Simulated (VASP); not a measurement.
# MgAl6N8 (a cell with a defect) in VASP: a series of runs

MgAl6N8 (a cell with a defect) is run at these levels: PBE; tasks: single point.

Program: VASP 6.6.1. These are calculated values, not measurements. Logs are shortened: lines on timing, memory, paths and dates and some standing lists are left out, and cuts for length are marked.

### Step 1. The cell of the first run

The cell holds a defect, 15 atoms: a = 6.220 Å, b = 5.387 Å, c = 4.980 Å, α = 90.00°, β = 90.00°, γ = 90.00°.

### Step 2. Single point, PBE

INCAR

```
SYSTEM = MgAl6N8
PREC = Accurate ; ENCUT = 520
EDIFF = 1E-6 ; ISMEAR = -1
SIGMA = 0.05 ; LREAL = Auto
LASPH = .TRUE. ; NELM = 60
ALGO = Normal ; ISIF = 2
LWAVE = .FALSE. ; LCHARG = .TRUE.
GGA = PE ; LELF = .TRUE.
LVHAR = .TRUE. ; NBANDS = 43
```

KPOINTS

```
Automatic mesh
0
G
  2 2 2
  0 0 0
```

POSCAR

```
MgAl6N8
1.0
   -3.1100000000     -5.3866780000      0.0000000000
    4.6650000000     -2.6933390000      0.0000000000
    0.0000000000      0.0000000000      4.9800000000
Al N Mg
6 8 1
Direct
    0.5004705677      0.6743990280     -0.0156160643
    0.2340018539      0.1204483957      0.0393389558
    0.2423679057      0.8374705652      0.5004030120
    0.0147086462      0.6627050138      0.0040674699
   -0.0098718039      0.3732312304      0.5431897590
    0.7589349734      0.8246428226      0.4932614458
    0.4969517262      0.7247806792      0.3489899598
    0.3814366546      0.3685052510      0.8658096386
    0.1904595239      0.1562298220      0.3866293173
    0.2513171142      0.8394062648      0.8671983936
    0.0067602546      0.6686984763      0.3646851406
    0.1468341811      0.3861636234      0.8586445783
    0.7959552158      0.1534235201      0.4280763052
    0.7628741928      0.6699830096      0.8245636546
    0.5138936479      0.3413080911      0.4659797189
```

Potentials or basis: VASP PAW PBE potentials, release 64 (Al, N, Mg).

Command:

```console
cat potpaw_PBE.64/Al/POTCAR potpaw_PBE.64/N/POTCAR potpaw_PBE.64/Mg/POTCAR > POTCAR
mpirun -np 1 vasp_std > vasp.out
```

OUTCAR:

```text
SYSTEM = MgAl6N8
   PREC = Accurate
   ENCUT = 520
   EDIFF = 1E-6
   ISMEAR = -1
   LREAL = Auto
   LASPH = .TRUE.
   NELM = 60
   ISIF = 2
   GGA = PE

 ion  position               nearest neighbor table
   1  0.500  0.674  0.984-  14 1.82   7 1.84  10 1.88   8 1.90   2 2.93  15 3.00   4 3.02   3 3.03
                             6 3.04   6 3.11  15 3.15   3 3.15   4 3.20
   2  0.234  0.120  0.039-  10 1.74   9 1.76  12 1.78   8 1.84   3 2.76   4 2.82   1 2.93  15 2.99
                             3 3.09   5 3.20   4 3.23   5 3.23
   3  0.242  0.837  0.500-  10 1.83   9 1.84  11 1.85   7 1.86   2 2.76   5 2.96   4 3.00   6 3.01
                             1 3.03   4 3.03   2 3.09   1 3.15  15 3.17  15 3.20   6 3.21   5 3.29
   4  0.015  0.663  0.004-  11 1.80  14 1.80  12 1.85  10 1.88   5 2.78   2 2.82   3 3.00   1 3.02
                             3 3.03   6 3.04   5 3.11   6 3.12   1 3.20   2 3.23
   5  0.990  0.373  0.543-  13 1.79  11 1.83  12 1.85   9 1.88  14 2.55   4 2.78   6 2.84   3 2.96
                            15 2.99   4 3.11   2 3.20   2 3.23  15 3.28   3 3.29   6 3.30
   6  0.759  0.825  0.493-  13 1.82  14 1.85   7 1.86  11 1.87   5 2.84   3 3.01  15 3.02   1 3.04
                             4 3.04   1 3.11   4 3.12  15 3.18   3 3.21   5 3.30
   7  0.497  0.725  0.349-   1 1.84   3 1.86   6 1.86  15 2.15
   8  0.381  0.369  0.866-  12 1.46   2 1.84   1 1.90  15 2.16
   9  0.190  0.156  0.387-   2 1.76   3 1.84   5 1.88  15 2.28
  10  0.251  0.839  0.867-   2 1.74   3 1.83   1 1.88   4 1.88
  11  0.007  0.669  0.365-   4 1.80   5 1.83   3 1.85   6 1.87
  12  0.147  0.386  0.859-   8 1.46   2 1.78   4 1.85   5 1.85
  13  0.796  0.153  0.428-   5 1.79   6 1.82  15 2.03
  14  0.763  0.670  0.825-   4 1.80   1 1.82   6 1.85   5 2.55
  15  0.514  0.341  0.466-  13 2.03   7 2.15   8 2.16   9 2.28   5 2.99   2 2.99   1 3.00   6 3.02
                             1 3.15   3 3.17   6 3.18   3 3.20   5 3.28

  LATTYP: Found a simple orthorhombic cell.
 ALAT       =     4.9800000000
 B/A-ratio  =     1.0816622507
 C/A-ratio  =     1.2489959819

  Lattice vectors:

 A1 = (   0.0000000000,   0.0000000000,  -4.9800000000)
 A2 = (   4.6650000000,  -2.6933390000,   0.0000000000)
 A3 = (  -3.1100000000,  -5.3866780000,   0.0000000000)

Analysis of symmetry for initial positions (statically):
=====================================================================
 Subroutine PRICEL returns:
 Original cell was already a primitive cell.

 Routine SETGRP: Setting up the symmetry group for a
 simple orthorhombic supercell.

 Subroutine GETGRP returns: Found  1 space group operations
 (whereof  1 operations were pure point group operations)
 out of a pool of  8 trial point group operations.

The static configuration has the point symmetry C_1 .

Analysis of symmetry for dynamics (positions and initial velocities):
=====================================================================
 Subroutine PRICEL returns:
 Original cell was already a primitive cell.

 Routine SETGRP: Setting up the symmetry group for a
 simple orthorhombic supercell.

 Subroutine GETGRP returns: Found  1 space group operations
 (whereof  1 operations were pure point group operations)
 out of a pool of  8 trial point group operations.

The dynamic configuration has the point symmetry C_1 .

 Subroutine INISYM returns: Found  1 space group operations
 (whereof  1 operations are pure point group operations),
 and found     1 'primitive' translations

----------------------------------------------------------------------------------------

                                     Primitive cell

  volume of cell :     166.8556

  direct lattice vectors                    reciprocal lattice vectors
    -3.110000000 -5.386678000  0.000000000    -0.080385852 -0.139232380  0.000000000
     4.665000000 -2.693339000  0.000000000     0.160771704 -0.092821587  0.000000000
     0.000000000  0.000000000  4.980000000     0.000000000  0.000000000  0.200803213

  length of vectors
     6.219999990  5.386678009  4.980000000     0.160771704  0.185643173  0.200803213

  position of ions in fractional coordinates (direct lattice)
     0.500470568  0.674399028  0.984383936
     0.234001854  0.120448396  0.039338956
[... 44 lines left out ...]
     0.080385852 -0.046410793  0.000000000    -0.000000000  0.500000000  0.000000000
     0.000000000  0.000000000  0.100401606     0.000000000  0.000000000  0.500000000

  Length of vectors
     0.080385852  0.092821587  0.100401606

  Shift w.r.t. Gamma in fractional coordinates (k-lattice)
     0.000000000  0.000000000  0.000000000

 Subroutine IBZKPT returns following result:
 ===========================================

 Found      8 irreducible k-points:

 Following reciprocal coordinates:
            Coordinates               Weight
  0.000000  0.000000  0.000000      1.000000
  0.500000  0.000000  0.000000      1.000000
 -0.000000  0.500000  0.000000      1.000000
  0.500000  0.500000  0.000000      1.000000
  0.000000  0.000000  0.500000      1.000000
  0.500000  0.000000  0.500000      1.000000
 -0.000000  0.500000  0.500000      1.000000
  0.500000  0.500000  0.500000      1.000000
   k-points           NKPTS =      8   k-points in BZ     NKDIM =      8   number of bands    NBANDS=     43
   number of dos      NEDOS =    301   number of ions     NIONS =     15
   total plane-waves  NPLWV =  76800
   dimension x,y,z NGX =    48 NGY =   40 NGZ =   40
   dimension x,y,z NGXF=    96 NGYF=   80 NGZF=   80
   ions per type =               6   8   1
   NGX,Y,Z   is equivalent  to a cutoff of  12.83, 12.34, 13.35 a.u.
   NGXF,Y,Z  is equivalent  to a cutoff of  25.66, 24.69, 26.71 a.u.
 SYSTEM =  MgAl6N8
   PREC   = accura    normal or accurate (medium, high low for compatibility)
   ISTART =      0    job   : 0-new  1-cont  2-samecut
   ICHARG =      2    charge: 1-file 2-atom 10-const
   ISPIN  =      1    spin polarized calculation?
   LNONCOLLINEAR =      F non collinear calculations
   LSORBIT =      F    spin-orbit coupling
   LASPH  =      T    aspherical Exc in radial PAW
   ENCUT  =  520.0 eV  38.22 Ry    6.18 a.u.  11.57 10.02  9.26*2*pi/ulx,y,z
   NELM   =     60;   NELMIN=  2; NELMDL= -5     # of ELM steps
   EDIFF  = 0.1E-05   stopping-criterion for ELM
   LREAL  =      T    real-space projection
   EDIFFG = 0.1E-04   stopping-criterion for IOM
   NSW    =      0    number of steps for IOM
   IBRION =     -1    ionic relax: 0-MD 1-quasi-New 2-CG
   NFREE  =      0    steps in history (QN), initial steepest desc. (CG)
   ISIF   =      2    stress and relaxation
   ISYM   =      2    0-nonsym 1-usesym 2-fastsym
   POTIM  = 0.5000    time-step for ionic-motion
   TEBEG  =    0.0;   TEEND  =   0.0 temperature during run
   PSTRESS=    0.0 pullay stress
   NELECT =      60.0000    total number of electrons
   NUPDOWN=      -1.0000    fix difference up-down
   EMIN   =  10.00;   EMAX   =-10.00  energy-range for DOS
   EFERMI =   0.00;   METHOD = LEGACY
   ISMEAR =    -1;   SIGMA  =   0.05  broadening in eV -4-tet -1-fermi 0-gaus
   EFERMI_NEDOS =   21; number of points for ismear=-14 and -15
   IALGO  =     38    algorithm
   IMIX   =      4    mixing-type and parameters
     AMIX     =   0.40;   BMIX     =  1.00
     AMIX_MAG =   1.60;   BMIX_MAG =  1.00
  volume/ion in A,a.u.               =      11.12        75.07
  Fermi-wavevector in a.u.,A,eV,Ry     =   1.164157  2.199938 18.439462  1.355262
  Thomas-Fermi vector in A             =   2.300699
   LORBIT       =      0    0 simple, 1 ext, 2 COOP (PROOUT), +10 PAW based schemes
   GGA     = PE    functional components
   LHFCALC =     F    Hartree Fock is set to
   AEXX    =    0.0000 exact exchange contribution
   IVDW    =     0    specifies the selected vdW correction
   LEPSILON=     F    determine dielectric tensor
   LRPA    =     F    only Hartree local field effects (RPA)
 non-spin polarized calculation
  energy-cutoff  :      520.00
  volume of cell :      166.86
 maximum number of plane-waves:      4540
 NGX is ok and might be reduce to    48
   NGX = 23   NGY = 21   NGZ = 19

 number of electron      60.0000004 magnetization

 Free energy of the ion-electron system (eV)
  ---------------------------------------------------
  ext. energy  EPLUGINS =         0.00000000
  ---------------------------------------------------
  free energy    TOTEN  =      -100.69506477 eV

  energy without entropy =     -100.65939132  energy(sigma->0) =     -100.67722804

 E-fermi :   5.1115     XC(G=0): -10.3104

 val. band max:        5.0430056875   @ k =  -0.0000   0.5000   0.0000
 cond. band min:       5.2025979652   @ k =  -0.0000   0.5000   0.0000
 fundamental gap:      0.1595922778
 Fermi energy:         5.1115120300

 k-point     1 :       0.0000    0.0000    0.0000
  band No.  band energies     occupation
      1     -13.3040      2.00000
      2      -9.9624      2.00000
      3      -8.7180      2.00000
      4      -8.5233      2.00000
      5      -8.1255      2.00000
      6      -7.5928      2.00000
[... 349 lines left out ...]
     41      13.6170      0.00000
     42      13.9110      0.00000
 [bands above 42 left out]

------------------------ aborting loop because EDIFF is reached ----------------------------------------

  FORCE on cell =-STRESS in cart. coord.  units (eV):
  Direction    XX          YY          ZZ          XY          YZ          ZX
  --------------------------------------------------------------------------------------
  -------------------------------------------------------------------------------------
  Total       19.3053357     13.8624698     19.9143182     -9.4102889     -0.3096594     -2.2132060
  in kB      185.3733071    133.1099294    191.2208662    -90.3592871     -2.9734057    -21.2516022
  external PRESSURE =     169.9013676 kB  Pullay stress =       0.0000000 kB

 VOLUME and BASIS-vectors are now :
 -----------------------------------------------------------------------------
  energy-cutoff  :      520.00
  volume of cell :      166.86
      direct lattice vectors                 reciprocal lattice vectors
    -3.110000000 -5.386678000  0.000000000    -0.080385852 -0.139232380  0.000000000
     4.665000000 -2.693339000  0.000000000     0.160771704 -0.092821587  0.000000000
     0.000000000  0.000000000  4.980000000     0.000000000  0.000000000  0.200803213

 POSITION                                       TOTAL-FORCE (eV/Angst)
 -----------------------------------------------------------------------------------
      1.58961     -4.51226      4.90223        -0.063657      0.025772      0.060323
     -0.16585     -1.58490      0.19591        -0.101443     -0.105386     -0.019862
      3.15304     -3.56115      2.49201        -0.100249     -0.136397     -0.048699
      3.04577     -1.86412      0.02026         0.057078      0.042096     -0.053382
     -1.33818     -6.33874      2.70508        -0.366766      0.005562     -0.432352
      1.48667     -6.30918      2.45644         0.054499      0.088309     -0.037264
      1.83558     -4.62900      1.73797        -0.644028      0.367731      0.069573
      0.53281     -3.04719      4.31173         0.199329      0.125183     -0.176105
      0.13648     -1.44672      1.92541        -0.420097     -1.304961      0.109171
      3.13423     -3.61457      4.31865        -0.057075      0.004603      0.002583
      3.09845     -1.83745      1.81613         0.076501     -0.060821     -0.002449
      1.34480     -1.83102      4.27605         0.066617      0.096024     -0.100235
     -1.75970     -4.70078      2.13182         0.621573      0.706393      0.324711
      0.75293     -5.91385      4.10633         0.206349     -0.036212      0.075104
     -0.00601     -3.68744      2.32058         0.471369      0.182104      0.228882
 -----------------------------------------------------------------------------------
    total drift:                               -0.006963      0.000067      0.005256

  FREE ENERGIE OF THE ION-ELECTRON SYSTEM (eV)
  ---------------------------------------------------
  free  energy   TOTEN  =      -100.6950647697 eV

  energy  without entropy=     -100.6593913174  energy(sigma->0) =     -100.67722804
```

Wall time 53 s (1 thread of Intel Xeon 6975P-C (Granite Rapids), shared host); peak memory 0.27 GiB.

What came out:

```yaml
Free_energy: -100.6951 eV
Pressure: 17.0 GPa
Largest_force: 1.375 eV/Å
Band_gap_on_the_k_mesh: zero (band 30 reaches 5.23 eV, above the bottom of band 31 at 5.01 eV)
```

Forces on the atoms (eV/Å):
```
Al  -0.064  0.026  0.060
Al  -0.101 -0.105 -0.020
Al  -0.100 -0.136 -0.049
Al   0.057  0.042 -0.053
Al  -0.367  0.006 -0.432
Al   0.054  0.088 -0.037
N   -0.644  0.368  0.070
N    0.199  0.125 -0.176
N   -0.420 -1.305  0.109
N   -0.057  0.005  0.003
N    0.077 -0.061 -0.002
N    0.067  0.096 -0.100
N    0.622  0.706  0.325
N    0.206 -0.036  0.075
Mg   0.471  0.182  0.229
```

Stress tensor (GPa, compression positive):
```
18.54 -9.04 -2.13
-9.04 13.31 -0.30
-2.13 -0.30 19.12
```

Levels at points of the mesh, in eV from the Fermi level:
| k point | band 27 | band 28 | band 29 | band 30 | band 31 | band 32 | band 33 | band 34 |
| --- | --- | --- | --- | --- | --- | --- | --- | --- |
| (0.00, 0.00, 0.00) | -0.76 | -0.63 | -0.45 | -0.36 | 0.12 | 3.60 | 5.35 | 5.68 |
| (0.50, 0.00, 0.00) | -0.92 | -0.79 | -0.71 | -0.39 | -0.10 | 4.02 | 4.82 | 5.75 |
| (0.00, 0.50, 0.00) | -0.82 | -0.63 | -0.37 | -0.07 | 0.09 | 4.38 | 5.49 | 5.69 |
| (0.50, 0.50, 0.00) | -1.02 | -0.76 | -0.47 | -0.14 | 0.17 | 5.01 | 5.48 | 5.68 |
| (0.00, 0.00, 0.50) | -1.01 | -0.72 | -0.68 | -0.16 | 0.14 | 4.94 | 5.15 | 5.93 |
| (0.50, 0.00, 0.50) | -1.03 | -0.94 | -0.82 | -0.36 | 0.34 | 4.98 | 5.18 | 5.91 |
| (0.00, 0.50, 0.50) | -1.13 | -0.54 | -0.31 | -0.23 | 0.19 | 4.68 | 5.11 | 5.50 |
| (0.50, 0.50, 0.50) | -1.31 | -0.75 | -0.39 | 0.12 | 0.27 | 5.16 | 5.26 | 5.53 |

Caveat: the k points lie up to 0.63 Å⁻¹ apart.

(Part 1 of 3 ends here.)

The «fundamental gap» in VASP's log is the distance between the sampled levels on either side of the Fermi energy, which even a metal has on a finite mesh.
